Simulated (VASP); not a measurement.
Ce:

```
CELL_PARAMETERS angstrom
0.00000 2.33904 2.33904
2.33904 0.00000 2.33904
2.33904 2.33904 0.00000
ATOMIC_POSITIONS crystal
Ce 0.00000 0.00000 0.00000
```

Base run:

* Program: VASP 6.6.1
* Functional: r2SCAN
* Potentials or basis: VASP PAW PBE potentials, release 64 (Ce)
* Cutoff: 520 eV
* k mesh: 12 × 12 × 12
* Occupations: gaussian, width 0.01 eV
* Spin: no spin polarisation

Its results: band gap on the k mesh zero (bands 6 and 7 overlap by 0.53 eV); pressure -0.7 GPa.

Problem. The run is repeated on the same cell with these changes: occupations from gaussian, width 0.01 eV to fermi-dirac, width 1 eV. What comes out?

Solution. Band gap on the k mesh zero (bands 6 and 7 overlap by 1.04 eV); pressure 16.3 GPa.

Caveats: the PAW data sets were made with another functional, which shifts forces and pressure a little; spin-orbit coupling is left out, which moves the levels of the heavy elements; semilocal functionals describe open f shells poorly, which spoils levels, moments and volumes; the highest band isn't always empty, so the run may have too few bands (at least some runs); the cell stands under pressure (at least some runs); so wide a smearing shifts energies and pressures (at least some runs).

Cost: of two timed runs behind this (r2SCAN single point), the shorter took 98 s of wall time and the longer 2.2 min, on one MPI rank of Intel Xeon Platinum 8488C (Sapphire Rapids). Launch command: `mpirun -np 1 vasp_std > vasp.out`. The hosts were shared with other jobs.

A second look at the settings:

There is a warning in the output of one of the VASP runs behind these results (Ce, r2SCAN, 12×12×12 mesh):

```
Your highest band is occupied at some k-points! Unless you are
performing a calculation for an insulator or semiconductor, without
unoccupied bands, you have included TOO FEW BANDS!! Please increase
the parameter NBANDS in file INCAR to ensure that the highest band
is unoccupied at all k-points. It is always recommended to include
a few unoccupied bands to accelerate the convergence of
molecular-dynamics runs (even for insulators or semiconductors),
since the presence of unoccupied bands improves wavefunction
prediction and helps to suppress 'band-crossings'.
```

With 12 bands the highest one wasn't always empty. A run without an empty band can't tell whether further states should be occupied, and if they should, its results are off.

The run was repeated with this line in the INCAR, all else as before:

```
NBANDS = 18
```

The warning no longer appears.

|  | first run | second run |
| --- | --- | --- |
| energy per atom, σ → 0 (eV) | -31.5036 | -31.4381 |
| pressure (GPa) | 16.34 | 18.81 |

With the change the energy per atom rises by 0.0655 eV and the pressure rises by 2.47 GPa. As far as this setting goes, the second run's values are the better ones. The other settings and the input cell are as before, and weren't tested.

Both runs used VASP 6.6.1, the later one in a build with local bug fixes that don't change this comparison. The second took 120 s on one core of an Intel Xeon Platinum 8259CL, on a shared host.
